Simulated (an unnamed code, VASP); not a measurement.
# One calculation of MgO, two programs

```
CELL_PARAMETERS angstrom
0.00000 2.07955 2.07955
2.07955 0.00000 2.07955
2.07955 2.07955 0.00000
ATOMIC_POSITIONS crystal
Mg 0.00000 0.00000 0.00000
O 0.50000 0.50000 0.50000
```

Alike in both runs: functional LDA; k mesh 10 × 10 × 10; no spin polarisation.

The unnamed code relaxed the structure, and its values are those at the end. VASP's run is a single point on that final structure, the one shown.

|  | VASP | unnamed code |
| --- | --- | --- |
| version | VASP 6.6.1 | unnamed code |
| potentials or method | VASP PAW LDA potentials, release 64 (Mg_sv, O), cutoff 600 eV | scalar-relativistic, plane waves, PAW |
| occupations | gaussian, width 0.01 eV | fixed |
| valence electrons in the cell | 16 | 16 |

The unnamed code gave:

```
gap on the k mesh at the Fermi level (eV) : 5.04
least direct gap on the mesh (eV)         : 5.04
```

Question: Estimate VASP's values.

Answer: gap on the k mesh at the Fermi level (eV): 5.06; least direct gap on the mesh (eV): 5.06.

LDA's correlation is that of Perdew and Zunger in VASP and of Perdew and Wang (1992) in the unnamed code.

Noted on VASP's run: the cutoff is short for stress, so the pressure is rough.

A closer look at the VASP input:

There is a fault in the input of the VASP run above. ENCUT = 600 eV leaves little margin over the default cutoff (ENMAX) of the Mg_sv potential. An incomplete basis shows most in the stress, where it acts as a false pressure (Pulay stress), and so also in a relaxed cell. The usual choice for stresses is about 1.3 times the largest ENMAX.

So the calculation was run again with this line in the INCAR, and nothing else changed:

```
ENCUT = 650
```

|  | first run | second run |
| --- | --- | --- |
| pressure (GPa) | 0.39 | 0.01 |
| gap on the k mesh (eV) | 5.06 | 5.06 |

With the change the pressure falls by 0.38 GPa. As far as this setting goes, the second run's values are the better ones. The other settings and the input cell are as before, and weren't tested.

Both runs used VASP 6.6.1, the later one in a build with local bug fixes that don't change this comparison.

The programs were launched with these commands:

- VASP: `mpirun -np 1 vasp_std > vasp.out`
- unnamed code: `dft run input.yaml --threads 1 --pin off --max-ram 3072MiB --backend cpu --events-out ev --progress --plain --runs-dir out`
